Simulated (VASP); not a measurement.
# Ir4F in VASP: notebook

The runs below take Ir4F through single point, relaxation of the atoms, with PBE.

Everything below comes from runs of VASP 6.6.1. Logs are shortened: lines on timing, memory, paths and dates and some standing lists are left out, and cuts for length are marked.

## (1) The cell of the first run

The cell holds a slab with vacuum, 5 atoms: a = 2.715 Å, b = 2.715 Å, c = 24.651 Å, α = 90.00°, β = 90.00°, γ = 60.00°.

## (2) Single point, PBE

INCAR reads:

```
PREC = Accurate
ENCUT = 520
EDIFF = 1E-6
ISMEAR = -1
SIGMA = 0.1
LREAL = False
LASPH = True
NELM = 100
ALGO = Normal
ISIF = 2
LWAVE = False
LCHARG = True
LDIPOL = True
IDIPOL = 3
DIPOL = 0.5 0.5 0.491
GGA = PE
LELF = True
LVHAR = True
LVACPOTAV = True
NBANDS = 30
```

KPOINTS reads:

```
Automatic mesh
0
Gamma
  12 12 1
```

POSCAR reads:

```
Ir4F
1.0
    2.7152900398      0.0000000000      0.0000000000
    1.3576450199      2.3515101531      0.0000000000
    0.0000000000      0.0000000000     24.6510751011
Ir F
4 1
Direct
    0.0000000000      0.0000000000      0.3164162199
    0.3333333333      0.3333333333      0.4063524610
    0.6666666667      0.6666666667      0.4976289800
    0.0000000000      0.0000000000      0.5840496151
    0.3333333333      0.3333333333      0.6527030835
```

Potentials or basis: VASP PAW PBE potentials, release 64 (Ir, F).

Command:

```
cat potpaw_PBE.64/Ir/POTCAR potpaw_PBE.64/F/POTCAR > POTCAR
mpirun -np 1 vasp_std > vasp.out
```

OUTCAR:

```text
PREC = Accurate
   ENCUT = 520
   EDIFF = 1E-6
   ISMEAR = -1
   LREAL = False
   LASPH = True
   NELM = 100
   ISIF = 2
   GGA = PE

 ion  position               nearest neighbor table
   1  0.000  0.000  0.316-   2 2.72   2 2.72   2 2.72
   2  0.333  0.333  0.406-   1 2.72   1 2.72   1 2.72   3 2.74   3 2.74   3 2.74
   3  0.667  0.667  0.498-   4 2.65   4 2.65   4 2.65   2 2.74   2 2.74   2 2.74
   4  0.000  0.000  0.584-   5 2.31   5 2.31   5 2.31   3 2.65   3 2.65   3 2.65
   5  0.333  0.333  0.653-   4 2.31   4 2.31   4 2.31

  LATTYP: Found a hexagonal cell.
 ALAT       =     2.7152900398
 C/A-ratio  =     9.0786158163

  Lattice vectors:

 A1 = (  -1.3576450199,  -2.3515101531,   0.0000000000)
 A2 = (   2.7152900398,   0.0000000000,   0.0000000000)
 A3 = (   0.0000000000,   0.0000000000,  24.6510751011)

Analysis of symmetry for initial positions (statically):
=====================================================================
 Subroutine PRICEL returns:
 Original cell was already a primitive cell.

 Routine SETGRP: Setting up the symmetry group for a
 hexagonal supercell.

 Subroutine GETGRP returns: Found  6 space group operations
 (whereof  6 operations were pure point group operations)
 out of a pool of 24 trial point group operations.

The static configuration has the point symmetry C_3v.

Analysis of symmetry for dynamics (positions and initial velocities):
=====================================================================
 Subroutine PRICEL returns:
 Original cell was already a primitive cell.

 Routine SETGRP: Setting up the symmetry group for a
 hexagonal supercell.

 Subroutine GETGRP returns: Found  6 space group operations
 (whereof  6 operations were pure point group operations)
 out of a pool of 24 trial point group operations.

The dynamic configuration has the point symmetry C_3v.

 Subroutine INISYM returns: Found  6 space group operations
 (whereof  6 operations are pure point group operations),
 and found     1 'primitive' translations

----------------------------------------------------------------------------------------

                                     Primitive cell

  volume of cell :     157.3979

  direct lattice vectors                    reciprocal lattice vectors
     2.715290040  0.000000000  0.000000000     0.368284782 -0.212629318  0.000000000
     1.357645020  2.351510153  0.000000000     0.000000000  0.425258636  0.000000000
[... 90 lines left out ...]
   NFREE  =      0    steps in history (QN), initial steepest desc. (CG)
   ISIF   =      2    stress and relaxation
   ISYM   =      2    0-nonsym 1-usesym 2-fastsym
   POTIM  = 0.5000    time-step for ionic-motion
   TEBEG  =    0.0;   TEEND  =   0.0 temperature during run
   PSTRESS=    0.0 pullay stress
   NELECT =      43.0000    total number of electrons
   NUPDOWN=      -1.0000    fix difference up-down
   EMIN   =  10.00;   EMAX   =-10.00  energy-range for DOS
   EFERMI =   0.00;   METHOD = LEGACY
   ISMEAR =    -1;   SIGMA  =   0.10  broadening in eV -4-tet -1-fermi 0-gaus
   EFERMI_NEDOS =   21; number of points for ismear=-14 and -15
   IALGO  =     38    algorithm
   IMIX   =      4    mixing-type and parameters
     AMIX     =   0.40;   BMIX     =  1.00
     AMIX_MAG =   1.60;   BMIX_MAG =  1.00
  volume/ion in A,a.u.               =      31.48       212.43
  Fermi-wavevector in a.u.,A,eV,Ry     =   1.062261  2.007383 15.352800  1.128399
  Thomas-Fermi vector in A             =   2.197706
   LORBIT       =      0    0 simple, 1 ext, 2 COOP (PROOUT), +10 PAW based schemes
   GGA     = PE    functional components
   LHFCALC =     F    Hartree Fock is set to
   AEXX    =    0.0000 exact exchange contribution
   IVDW    =     0    specifies the selected vdW correction
   LEPSILON=     F    determine dielectric tensor
   LRPA    =     F    only Hartree local field effects (RPA)
 non-spin polarized calculation
  energy-cutoff  :      520.00
  volume of cell :      157.40
 maximum number of plane-waves:      4275
   NGX = 11   NGY = 11   NGZ = 91

 dipolmoment           0.000000      0.000000     -0.110080 electrons x Angstroem

 number of electron      42.9999991 magnetization

 dipolmoment           0.000000      0.000000      0.089788 electrons x Angstroem

 Free energy of the ion-electron system (eV)
  ---------------------------------------------------
  ext. energy  EPLUGINS =         0.00000000
  ---------------------------------------------------
  free energy    TOTEN  =       -36.99945974 eV

  energy without entropy =      -36.83993650  energy(sigma->0) =      -36.91969812

 E-fermi :  -0.2988     XC(G=0):  -6.2611

 val. band max:       -0.3162353170   @ k =   0.4167   0.0833   0.0000
 cond. band min:      -0.2582045030   @ k =   0.0000   0.0000   0.0000
 fundamental gap:      0.0580308140
 Fermi energy:        -0.2988177513

 k-point     1 :       0.0000    0.0000    0.0000
  band No.  band energies     occupation
      1     -23.2752      2.00000
      2     -10.8896      2.00000
      3      -9.5208      2.00000
      4      -8.6163      2.00000
      5      -8.0403      2.00000
      6      -4.7798      2.00000
[... 616 lines left out ...]
     29       7.5703      0.00000
     30       7.5905      0.00000

------------------------ aborting loop because EDIFF is reached ----------------------------------------

  FORCE on cell =-STRESS in cart. coord.  units (eV):
  Direction    XX          YY          ZZ          XY          YZ          ZX
  --------------------------------------------------------------------------------------
  -------------------------------------------------------------------------------------
  Total        1.7638714      1.7638714      0.0057736      0.0000000      0.0000000      0.0000000
  in kB       17.9547162     17.9547162      0.0587703      0.0000000      0.0000000      0.0000000
  external PRESSURE =      11.9894009 kB  Pullay stress =       0.0000000 kB

 VOLUME and BASIS-vectors are now :
 -----------------------------------------------------------------------------
  energy-cutoff  :      520.00
  volume of cell :      157.40
      direct lattice vectors                 reciprocal lattice vectors
     2.715290040  0.000000000  0.000000000     0.368284782 -0.212629318  0.000000000
     1.357645020  2.351510153  0.000000000     0.000000000  0.425258636  0.000000000
     0.000000000  0.000000000 24.651075101     0.000000000  0.000000000  0.040566182

 POSITION                                       TOTAL-FORCE (eV/Angst)
 -----------------------------------------------------------------------------------
      0.00000      0.00000      7.80000        -0.000000     -0.000000      0.091442
      1.35765      0.78384     10.01703        -0.000000     -0.000000     -0.134905
      2.71529      1.56767     12.26709        -0.000000     -0.000000     -0.025979
      0.00000      0.00000     14.39745        -0.000000     -0.000000      0.046474
      1.35765      0.78384     16.08983         0.000000      0.000000      0.022968
 -----------------------------------------------------------------------------------
    total drift:                                0.000001      0.000001      0.000059

  FREE ENERGIE OF THE ION-ELECTRON SYSTEM (eV)
  ---------------------------------------------------
  free  energy   TOTEN  =       -36.9994597362 eV

  energy  without entropy=      -36.8399365010  energy(sigma->0) =      -36.91969812

 vacuum level on the upper side and lower side of the slab         7.821         5.275
```

stdout:

```text
POSCAR found type information on POSCAR IrF
 POSCAR found :  2 types and       5 ions
 scaLAPACK will be used
 LDA part: xc-table for (Slater+PW92), standard interpolation
 POSCAR, INCAR and KPOINTS ok, starting setup
 FFT: planning ... GRIDC
 FFT: planning ... GRID_SOFT
 FFT: planning ... GRID
 WAVECAR not read
 entering main loop
 -----------------------------------------------------------------------------
|                                                                             |
|           W    W    AA    RRRRR   N    N  II  N    N   GGGG   !!!           |
|           W    W   A  A   R    R  NN   N  II  NN   N  G    G  !!!           |
|           W    W  A    A  R    R  N N  N  II  N N  N  G       !!!           |
|           W WW W  AAAAAA  RRRRR   N  N N  II  N  N N  G  GGG   !            |
|           WW  WW  A    A  R   R   N   NN  II  N   NN  G    G                |
|           W    W  A    A  R    R  N    N  II  N    N   GGGG   !!!           |
|                                                                             |
|     Did not find any points to average over, which means that no vacuum     |
|     field-free region was found. Please increase the size of  your cell     |
|     in the dimension of the dipole correction to obtain accurate            |
|     workfunction values.                                                    |
|                                                                             |
 -----------------------------------------------------------------------------
```

It took 3.3 min on 1 thread of Intel Xeon Platinum 8259CL at 2.50GHz (Skylake/Cascade Lake), shared host; peak memory 0.29 GiB.

Results:

```
Free energy            : -36.9995 eV
Largest force          : 0.135 eV/Å
Band gap on the k mesh : zero (an odd number of electrons rules out a gap without spin polarisation)
```

Forces in eV/Å, atoms in the order of the input:
```
Ir   0.000  0.000  0.091
Ir   0.000  0.000 -0.135
Ir   0.000  0.000 -0.026
Ir   0.000  0.000  0.046
F    0.000  0.000  0.023
```

Levels at points of the mesh, in eV from the Fermi level:
```tsv
k point	band 19	band 20	band 21	band 22	band 23	band 24
(0.00, 0.00, 0.00)	-2.33	-1.37	-1.37	-0.92	-0.92	-0.21
(0.50, 0.00, 0.00)	0.64	0.77	0.82	1.10	1.27	1.60
```

Caveat: spin-orbit coupling is left out, which moves the levels of the heavy elements.

## (3) Relaxation of the atoms, PBE

INCAR reads:

```
SYSTEM = Ir4F
PREC = Accurate
ENCUT = 520
EDIFF = 1E-6
ISMEAR = -1
SIGMA = 0.1
LREAL = .FALSE.
LASPH = .TRUE.
NELM = 100
ALGO = Normal
ISIF = 2
LWAVE = .FALSE.
LCHARG = .FALSE.
LDIPOL = .TRUE.
IDIPOL = 3
DIPOL = 0.5 0.5 0.488
GGA = PE
IBRION = 2
NSW = 80
EDIFFG = -0.01
```

KPOINTS reads:

```
regular mesh
0
G
  12 12 1
  0 0 0
```

POSCAR reads:

```
Ir4F
1.0
    2.7152900398      0.0000000000      0.0000000000
    1.3576450199      2.3515101531      0.0000000000
    0.0000000000      0.0000000000     24.6510751011
Ir F
4 1
Selective dynamics
Direct
    0.0000000000      0.0000000000      0.3164162199  F F F
    0.3333333333      0.3333333333      0.4063524610  F F F
    0.6666666667      0.6666666667      0.4962887021  T T T
    0.0000000000      0.0000000000      0.5862249432  T T T
    0.3333333333      0.3333333333      0.6352882269  T T T
```

Potentials or basis: VASP PAW PBE potentials, release 64 (Ir, F).

Command:

```
cat potpaw_PBE.64/Ir/POTCAR potpaw_PBE.64/F/POTCAR > POTCAR
mpirun -np 1 vasp_std > vasp.out
```

It took 25 min on 1 thread of Intel Xeon Platinum 8259CL at 2.50GHz (Skylake/Cascade Lake), shared host; peak memory 0.3 GiB.

It converged, with:

```
Free energy               : -36.9986 eV
Energy gained by relaxing : 375.4 meV/atom
Ionic steps               : 15
Band gap on the k mesh    : zero (an odd number of electrons rules out a gap without spin polarisation)
```

The path:
| step | energy change (eV) | largest force on free atoms (eV/Å) | pressure (GPa) |
| --- | --- | --- | --- |
| 1 | 0.0000 | 8.5684 | 10.47 |
| 2 | -0.1267 | 11.1959 | 9.31 |
| 3 | -1.6876 | 1.6846 | 5.39 |
| 4 | -1.6877 | 1.6089 | 5.40 |
| 5 | -1.7960 | 0.7524 | 3.92 |
| 6 | -1.7961 | 0.7358 | 3.91 |
| 7 | -1.8210 | 0.5492 | 3.29 |
| 8 | -1.8228 | 0.7983 | 3.09 |
| 9 | -1.8462 | 0.5616 | 2.54 |
| 10 | -1.8757 | 0.2227 | 1.01 |
| 11 | -1.8757 | 0.2226 | 0.97 |
| 12 | -1.8766 | 0.1380 | 0.98 |
| 13 | -1.8769 | 0.0635 | 0.98 |
| 14 | -1.8771 | 0.0264 | 1.00 |
| 15 | -1.8771 | 0.0070 | 1.00 |

Final structure:
```yaml
crystal:
  lattice:
    - [2.71529, 0.00000, 0.00000]
    - [1.35765, 2.35151, 0.00000]
    - [0.00000, 0.00000, 24.65108]
  atoms:
    - { symbol: Ir, position: [0.00000, 0.00000, 0.31642] }
    - { symbol: Ir, position: [0.33333, 0.33333, 0.40635] }
    - { symbol: Ir, position: [0.66667, 0.66667, 0.49782] }
    - { symbol: Ir, position: [0.00000, 0.00000, 0.58446] }
    - { symbol: F, position: [0.33333, 0.33333, 0.65323] }
```

Levels at points of the mesh, in eV from the Fermi level:
| k point | band 19 | band 20 | band 21 | band 22 | band 23 | band 24 |
| --- | --- | --- | --- | --- | --- | --- |
| (0.00, 0.00, 0.00) | -2.32 | -1.36 | -1.36 | -0.92 | -0.92 | -0.21 |
| (0.50, 0.00, 0.00) | 0.63 | 0.76 | 0.83 | 1.10 | 1.27 | 1.59 |

Caveat: the highest band isn't always empty, so the run may have too few bands; spin-orbit coupling is left out, which moves the levels of the heavy elements.

The gap in the log of VASP goes by the Fermi energy; the results here count the filled bands.

Checking the settings:

The output of one of the VASP runs behind these results (Ir4F, PBE, 12×12×1 mesh) holds a warning:

```
Your highest band is occupied at some k-points! Unless you are
performing a calculation for an insulator or semiconductor, without
unoccupied bands, you have included TOO FEW BANDS!! Please increase
the parameter NBANDS in file INCAR to ensure that the highest band
is unoccupied at all k-points. It is always recommended to include
a few unoccupied bands to accelerate the convergence of
molecular-dynamics runs (even for insulators or semiconductors),
since the presence of unoccupied bands improves wavefunction
prediction and helps to suppress 'band-crossings'.
```

With 25 bands the highest one wasn't always empty. A run without an empty band can't tell whether further states should be occupied, and if they should, its results are off.

So the calculation was run again with this line in the INCAR, and nothing else changed:

```
NBANDS = 35
```

The warning no longer appears.

|  | first run | second run |
| --- | --- | --- |
| energy per atom, σ → 0 (eV) | -7.3840 | -7.3840 |
| pressure (GPa) | 1.00 | 1.01 |

Here the values hardly move, which could only be known by checking.

Both runs used VASP 6.6.1, the later one in a build with local bug fixes. The second took 23 min on one core of an Intel Xeon Platinum 8259CL, on a shared host.
